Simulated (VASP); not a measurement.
# TePb (Fm-3m) in VASP: G0W0 quasiparticle levels with PBE

Aim: the G0W0 quasiparticle levels of TePb with PBE.

All numbers are computed with VASP 6.6.1; they aren't measurements. Logs are shortened: lines on timing, memory, paths and dates and some standing lists are left out, and cuts for length are marked.

**1. The cell of the first run**

The structure is cubic, space group Fm-3m (No. 225). The conventional cell has a = 6.536 Å, b = 6.536 Å, c = 6.536 Å, α = 90.00°, β = 90.00°, γ = 90.00°. Pb (site symmetry m-3m) has 6 Te at 3.27 Å within 4.3 Å. Te (site symmetry m-3m) has 6 Pb at 3.27 Å within 4.3 Å.

**2. G0W0 quasiparticle levels, PBE**

File POSCAR:

```
TePb
1.0
    0.0000000000      3.2678368520      3.2678368520
    3.2678368520      0.0000000000      3.2678368520
    3.2678368520      3.2678368520      0.0000000000
Pb Te
1 1
Direct
    0.0000000000      0.0000000000      0.0000000000
    0.5000000000      0.5000000000      0.5000000000
```

File INCAR.step1:

```
PREC = Accurate ; ENCUT = 500
EDIFF = 1E-8 ; ISMEAR = 0
SIGMA = 0.01 ; LREAL = False
LASPH = True ; NELM = 60
ALGO = Normal ; LWAVE = True
LCHARG = False ; GGA = PE
```

File INCAR.step2:

```
PREC = Accurate ; ENCUT = 500
EDIFF = 1E-8 ; ISMEAR = 0
SIGMA = 0.01 ; LREAL = False
LASPH = True ; NELM = 1
ALGO = Exact ; LWAVE = True
LCHARG = False ; GGA = PE
NBANDS = 103 ; LOPTICS = True
ISTART = 1
```

File INCAR.step3:

```
PREC = Accurate ; ENCUT = 500
EDIFF = 1E-8 ; ISMEAR = 0
SIGMA = 0.01 ; LREAL = False
LASPH = True ; ALGO = EVGW0
LWAVE = False ; LCHARG = False
GGA = PE ; NELMGW = 1
NBANDS = 103 ; ENCUTGW = 150.0
NOMEGA = 48 ; PRECFOCK = Fast
ISTART = 1 ; NBANDSGW = 19
```

File KPOINTS:

```
regular mesh
0
Gamma
  6 6 6
```

Potentials or basis: VASP PAW PBE potentials, release 64 (Pb_d_GW, Te_GW).

The run is started by

```sh
> cat potpaw_PBE.64/Pb_d_GW/POTCAR potpaw_PBE.64/Te_GW/POTCAR > POTCAR
> cp INCAR.step1 INCAR
> mpirun -np 1 vasp_std > vasp.out
> cp INCAR.step2 INCAR
> mpirun -np 1 vasp_std > vasp.out
> cp INCAR.step3 INCAR
> mpirun -np 1 vasp_std > vasp.out
```

OUTCAR:

```text
PREC = Accurate
   ENCUT = 500
   EDIFF = 1E-8
   ISMEAR = 0
   LREAL = False
   LASPH = True
   GGA = PE
   NELMGW = 1
   ENCUTGW = 150.0
   PRECFOCK = Fast
   ISTART = 1

 ion  position               nearest neighbor table
   1  0.000  0.000  0.000-   2 3.27   2 3.27   2 3.27   2 3.27   2 3.27   2 3.27
   2  0.500  0.500  0.500-   1 3.27   1 3.27   1 3.27   1 3.27   1 3.27   1 3.27

  LATTYP: Found a face centered cubic cell.
 ALAT       =     6.5356737040

  Lattice vectors:

 A1 = (   0.0000000000,   3.2678368520,   3.2678368520)
 A2 = (   3.2678368520,   0.0000000000,   3.2678368520)
 A3 = (   3.2678368520,   3.2678368520,   0.0000000000)

Analysis of symmetry for initial positions (statically):
=====================================================================
 Subroutine PRICEL returns:
 Original cell was already a primitive cell.

 Routine SETGRP: Setting up the symmetry group for a
 face centered cubic supercell.

 Subroutine GETGRP returns: Found 48 space group operations
 (whereof 48 operations were pure point group operations)
 out of a pool of 48 trial point group operations.

The static configuration has the point symmetry O_h .

Analysis of symmetry for dynamics (positions and initial velocities):
=====================================================================
 Subroutine PRICEL returns:
 Original cell was already a primitive cell.

 Routine SETGRP: Setting up the symmetry group for a
 face centered cubic supercell.

 Subroutine GETGRP returns: Found 48 space group operations
 (whereof 48 operations were pure point group operations)
 out of a pool of 48 trial point group operations.

The dynamic configuration has the point symmetry O_h .

 Subroutine INISYM returns: Found 48 space group operations
 (whereof 48 operations are pure point group operations),
 and found     1 'primitive' translations

----------------------------------------------------------------------------------------

                                     Primitive cell

  volume of cell :      69.7929

  direct lattice vectors                    reciprocal lattice vectors
     0.000000000  3.267836852  3.267836852    -0.153006415  0.153006415  0.153006415
     3.267836852  0.000000000  3.267836852     0.153006415 -0.153006415  0.153006415
     3.267836852  3.267836852  0.000000000     0.153006415  0.153006415 -0.153006415

  length of vectors
     4.621419196  4.621419196  4.621419196     0.265014884  0.265014884  0.265014884

  position of ions in fractional coordinates (direct lattice)
     0.000000000  0.000000000  0.000000000
     0.500000000  0.500000000  0.500000000

  ion indices of the primitive-cell ions
   primitive index   ion index
                 1           1
                 2           2

----------------------------------------------------------------------------------------

 KPOINTS: regular mesh

Automatic generation of k-mesh.
 Grid dimensions read from file:
 generate k-points for:    6    6    6

 Generating k-lattice:

  Cartesian coordinates                     Fractional coordinates (reciprocal lattice)
    -0.025501069  0.025501069  0.025501069     0.166666667  0.000000000  0.000000000
     0.025501069 -0.025501069  0.025501069     0.000000000  0.166666667  0.000000000
     0.025501069  0.025501069 -0.025501069     0.000000000  0.000000000  0.166666667

  Length of vectors
     0.044169147  0.044169147  0.044169147

  Shift w.r.t. Gamma in fractional coordinates (k-lattice)
     0.000000000  0.000000000  0.000000000

 Subroutine IBZKPT returns following result:
 ===========================================

 Found     16 irreducible k-points:

 Following reciprocal coordinates:
            Coordinates               Weight
  0.000000  0.000000  0.000000      1.000000
  0.166667  0.000000  0.000000      8.000000
  0.333333  0.000000  0.000000      8.000000
  0.500000  0.000000  0.000000      4.000000
  0.166667  0.166667  0.000000      6.000000
  0.333333  0.166667  0.000000     24.000000
[... 8 lines left out ...]
 -0.333333  0.333333  0.166667     24.000000
 -0.333333  0.500000  0.166667     12.000000
   k-points           NKPTS =     16   k-points in BZ     NKDIM =    216   number of bands    NBANDS=    103
   number of dos      NEDOS =    301   number of ions     NIONS =      2
   total plane-waves  NPLWV =  46656
   dimension x,y,z NGX =    36 NGY =   36 NGZ =   36
   dimension x,y,z NGXF=    72 NGYF=   72 NGZF=   72
   ions per type =               1   1
   NGX,Y,Z   is equivalent  to a cutoff of  12.95, 12.95, 12.95 a.u.
   NGXF,Y,Z  is equivalent  to a cutoff of  25.90, 25.90, 25.90 a.u.
 SYSTEM =  unknown system
   PREC   = accura    normal or accurate (medium, high low for compatibility)
   ISTART =      1    job   : 0-new  1-cont  2-samecut
   ICHARG =      0    charge: 1-file 2-atom 10-const
   ISPIN  =      1    spin polarized calculation?
   LNONCOLLINEAR =      F non collinear calculations
   LSORBIT =      F    spin-orbit coupling
   LASPH  =      T    aspherical Exc in radial PAW
   ENCUT  =  500.0 eV  36.75 Ry    6.06 a.u.   8.43  8.43  8.43*2*pi/ulx,y,z
   NELM   =     60;   NELMIN=  2; NELMDL=  0     # of ELM steps
   EDIFF  = 0.1E-07   stopping-criterion for ELM
   LREAL  =      F    real-space projection
   EDIFFG = 0.1E-06   stopping-criterion for IOM
   NSW    =      0    number of steps for IOM
   IBRION =     -1    ionic relax: 0-MD 1-quasi-New 2-CG
   NFREE  =      0    steps in history (QN), initial steepest desc. (CG)
   ISIF   =      0    stress and relaxation
   ISYM   =      3    0-nonsym 1-usesym 2-fastsym
   POTIM  = 0.5000    time-step for ionic-motion
   TEBEG  =    0.0;   TEEND  =   0.0 temperature during run
   PSTRESS=    0.0 pullay stress
   NELECT =      22.0000    total number of electrons
   NUPDOWN=      -1.0000    fix difference up-down
   EMIN   =  10.00;   EMAX   =-10.00  energy-range for DOS
   EFERMI =   0.00;   METHOD = LEGACY
   ISMEAR =     0;   SIGMA  =   0.01  broadening in eV -4-tet -1-fermi 0-gaus
   EFERMI_NEDOS =   21; number of points for ismear=-14 and -15
   IALGO  =     38    algorithm
   IMIX   =      4    mixing-type and parameters
     AMIX     =   0.40;   BMIX     =  1.00
     AMIX_MAG =   1.60;   BMIX_MAG =  1.00
  volume/ion in A,a.u.               =      34.90       235.49
  Fermi-wavevector in a.u.,A,eV,Ry     =   1.114154  2.105446 16.889455  1.241340
  Thomas-Fermi vector in A             =   2.250746
   LORBIT       =      0    0 simple, 1 ext, 2 COOP (PROOUT), +10 PAW based schemes
   GGA     = PE    functional components
   LHFCALC =     T    Hartree Fock is set to
   PRECFOCK=fast      Normal, Fast or Accurate (Low or Medium for compatibility)
   ENCUT4O =  -1.0   cutoff for four orbital integrals eV
   NKREDX  =     1    reduce k-point grid by
   NKREDY  =     1    reduce k-point grid by
   NKREDZ  =     1    reduce k-point grid by
   AEXX    =    1.0000 exact exchange contribution
   HFSCREEN=    0.0000 screening length (either q_TF or 0.3 A-1)
   HFSCREENC=   0.0000 screening length for correlation (either q_TF or 0.3 A-1)
   ENCUTFOCK=  -1.0 apply spherical cutoff to Coloumb kernel
   IVDW    =     0    specifies the selected vdW correction
   LEPSILON=     F    determine dielectric tensor
   LRPA    =     F    only Hartree local field effects (RPA)
   LRPAFORCE           =     F    calculate RPA forces
   ENCUTGW             = 150.0    cutoff for response function in eV
   ENCUTGWSOFT         = 120.0    soft cutoff for Coulomb kernel in GW response function in eV
   ENCUTLF             =  -1.0    cutoff for local field effects
   NELMGW              =     1    number of iterations in solving QP/BSE equation
   NELMHF              =     1    number of iterations in the inner HF iteration
   NKREDLFX            =     1    NKREDLFY  =   1   NKREDLFZ  =   1
 non-spin polarized calculation
 Gauss-broadening in eV      SIGMA  =   0.01
  energy-cutoff  :      500.00
  volume of cell :       69.79
 maximum number of plane-waves:      1807
 NGX is ok and might be reduce to    36
  NGX = 20; NGY = 20; NGZ = 20
   NGX = 17   NGY = 17   NGZ = 17
 maximum number of plane-waves:       302

 QP shifts <psi_nk| G(iteration)W_0 |psi_nk>: iteration 1
 for sc-GW calculations column KS-energies equals QP-energies in previous step
 and V_xc(KS)=  KS-energies - (<T + V_ion + V_H > + <T+V_H+V_ion>^1  + <V_x>^1)

 k-point   1 :       0.0000    0.0000    0.0000
  band No.  KS-energies  QP-energies   sigma(KS)   V_xc(KS)     V^pw_x(r,r')   Z            occupation Imag(sigma)

      1    -135.6754    -162.3228     -28.9071       5.4452     -36.1563       0.7757       2.0000       1.3163
      2     -12.9687     -21.5366     -20.6366      -9.8761     -25.3086       0.7962       2.0000       1.2167
      3     -12.9687     -21.5366     -20.6366      -9.8761     -25.3086       0.7962       2.0000       1.2167
      4     -12.9621     -21.5535     -20.6096      -9.8470     -25.2399       0.7983       2.0000       1.1954
      5     -12.9621     -21.5535     -20.6096      -9.8470     -25.2399       0.7983       2.0000       1.1954
      6     -12.9621     -21.5535     -20.6096      -9.8470     -25.2399       0.7983       2.0000       1.1954
[... 11 lines left out ...]
     18      11.1242      11.5765      -7.3304      -7.8633      -3.4476       0.8488       0.0000      -0.8676
     19      11.1425      11.5815      -5.7778      -6.2996      -1.7304       0.8411       0.0000      -0.9017

 k-point   2 :       0.1667    0.0000    0.0000
  band No.  KS-energies  QP-energies   sigma(KS)   V_xc(KS)     V^pw_x(r,r')   Z            occupation Imag(sigma)

      1    -135.6753    -162.3029     -28.9071       5.4462     -36.1563       0.7751       2.0000       1.3162
      2     -12.9716     -21.5445     -20.6320      -9.8745     -25.3038       0.7969       2.0000       1.2194
      3     -12.9716     -21.5445     -20.6320      -9.8745     -25.3038       0.7969       2.0000       1.2194
      4     -12.9614     -21.5519     -20.6101      -9.8470     -25.2405       0.7981       2.0000       1.1957
      5     -12.9586     -21.5473     -20.6169      -9.8497     -25.2486       0.7977       2.0000       1.1954
      6     -12.9586     -21.5473     -20.6169      -9.8497     -25.2486       0.7977       2.0000       1.1954
[... 11 lines left out ...]
     18      12.5932      13.1684      -7.2070      -7.8835      -3.0940       0.8503       0.0000      -1.0321
     19      12.9590      13.5076      -6.7683      -7.4166      -2.5981       0.8463       0.0000      -1.0299

 k-point   3 :       0.3333    0.0000    0.0000
  band No.  KS-energies  QP-energies   sigma(KS)   V_xc(KS)     V^pw_x(r,r')   Z            occupation Imag(sigma)

      1    -135.6753    -162.3219     -28.9071       5.4459     -36.1563       0.7757       2.0000       1.3162
      2     -12.9782     -21.5571     -20.6227      -9.8725     -25.2959       0.7980       2.0000       1.2255
      3     -12.9782     -21.5571     -20.6227      -9.8725     -25.2959       0.7980       2.0000       1.2255
      4     -12.9603     -21.5514     -20.6106      -9.8468     -25.2412       0.7982       2.0000       1.1966
      5     -12.9508     -21.5383     -20.6317      -9.8542     -25.2643       0.7968       2.0000       1.1945
      6     -12.9508     -21.5383     -20.6317      -9.8542     -25.2643       0.7968       2.0000       1.1945
[... 11 lines left out ...]
     18      14.4933      15.2121      -7.5963      -8.4335      -3.2897       0.8587       0.0000      -1.2606
     19      15.5834      16.4372      -7.9887      -8.9884      -3.4772       0.8541       0.0000      -1.3128

 k-point   4 :       0.5000    0.0000    0.0000
  band No.  KS-energies  QP-energies   sigma(KS)   V_xc(KS)     V^pw_x(r,r')   Z            occupation Imag(sigma)
[... 248 lines left out ...]
     18      13.2223      13.8883      -7.7107      -8.5006      -3.5185       0.8432       0.0000      -1.0313
     19      14.5769      15.3894      -7.6730      -8.6332      -3.2671       0.8461       0.0000      -1.1811

 k-point  15 :      -0.3333    0.3333    0.1667
  band No.  KS-energies  QP-energies   sigma(KS)   V_xc(KS)     V^pw_x(r,r')   Z            occupation Imag(sigma)

      1    -135.6753    -162.3177     -28.9072       5.4462     -36.1563       0.7755       2.0000       1.3162
      2     -12.9993     -21.5434     -20.5662      -9.8785     -25.2624       0.7994       2.0000       1.2489
      3     -12.9726     -21.5516     -20.6338      -9.8763     -25.3090       0.7975       2.0000       1.2258
      4     -12.9556     -21.5437     -20.6195      -9.8494     -25.2506       0.7974       2.0000       1.1957
      5     -12.9536     -21.5416     -20.6220      -9.8500     -25.2523       0.7973       2.0000       1.1945
      6     -12.9424     -21.5234     -20.6420      -9.8541     -25.2705       0.7954       2.0000       1.1916
[... 11 lines left out ...]
     18      14.0902      14.8184      -7.3131      -8.1748      -2.9461       0.8451       0.0000      -1.1299
     19      15.4880      16.3772      -8.0835      -9.1267      -3.6444       0.8523       0.0000      -1.2619

 k-point  16 :      -0.3333    0.5000    0.1667
  band No.  KS-energies  QP-energies   sigma(KS)   V_xc(KS)     V^pw_x(r,r')   Z            occupation Imag(sigma)

      1    -135.6753    -162.2981     -28.9072       5.4465     -36.1562       0.7750       2.0000       1.3162
      2     -13.0102     -21.5350     -20.5379      -9.8801     -25.2436       0.7999       2.0000       1.2594
      3     -12.9664     -21.5406     -20.6430      -9.8784     -25.3174       0.7965       2.0000       1.2221
      4     -12.9631     -21.5537     -20.6056      -9.8456     -25.2367       0.7984       2.0000       1.1967
      5     -12.9475     -21.5314     -20.6323      -9.8517     -25.2612       0.7962       2.0000       1.1928
      6     -12.9394     -21.5219     -20.6464      -9.8548     -25.2744       0.7953       2.0000       1.1910
[... 11 lines left out ...]
     18      15.1727      16.0140      -8.1768      -9.1682      -3.7739       0.8487       0.0000      -1.1808
     19      15.2110      16.0625      -6.9888      -7.9953      -2.5332       0.8460       0.0000      -1.1682
```

It took 82 min on 1 thread of Intel Xeon 8259CL, shared host; peak memory 1.4 GiB.

What came out:

- Quasiparticle gap: 1.74 eV
- Least direct quasiparticle gap: 1.74 eV
- Band gap of the starting levels on the mesh: 0.80 eV
- Least direct gap of the starting levels on the mesh: 0.80 eV

Caveat: screening cutoff and mesh are small and nothing is extrapolated, so the quasiparticle values aren't converged; spin-orbit coupling is left out, which moves the levels of the heavy elements.

Checking the settings:

There is a warning in the output of the VASP run above:

```
Automatic setting of frequency mesh for GW failed. Frequency mesh
properly not suitable for determining QP energies. Consider
increasing number of kpoints.
```

The frequency grid, with NOMEGA = 48 and OMEGAMAX left to VASP, is too coarse for a Kohn–Sham gap of 0.80 eV. The warning speaks of k-points, but it appears when OMEGAMAX/NOMEGA is more than about half the Kohn–Sham gap, and a denser frequency grid ends it on the same k mesh.

So the calculation was run again with these lines in the INCAR, and nothing else changed:

```
NOMEGA = 96
OMEGAMAX = 30
```

The warning no longer appears. A third run, with NOMEGA = 192, tests whether that is enough.

|  | first run | second run | third run |
| --- | --- | --- | --- |
| quasiparticle gap (eV) | 1.74 | 1.15 | 1.12 |

The coarse grid made the gap 0.59 eV wider than the second run's. Refining further moves it by only 0.03 eV, so about 1.12 eV is the value to keep from these settings. The k mesh, the bands and the response cutoff are unchanged, so this says nothing about their convergence.

All runs used VASP 6.6.1, the later ones in a build with local bug fixes that don't change this comparison. The second took 30 min on one core of an Intel Xeon 6975P-C, on a shared host.
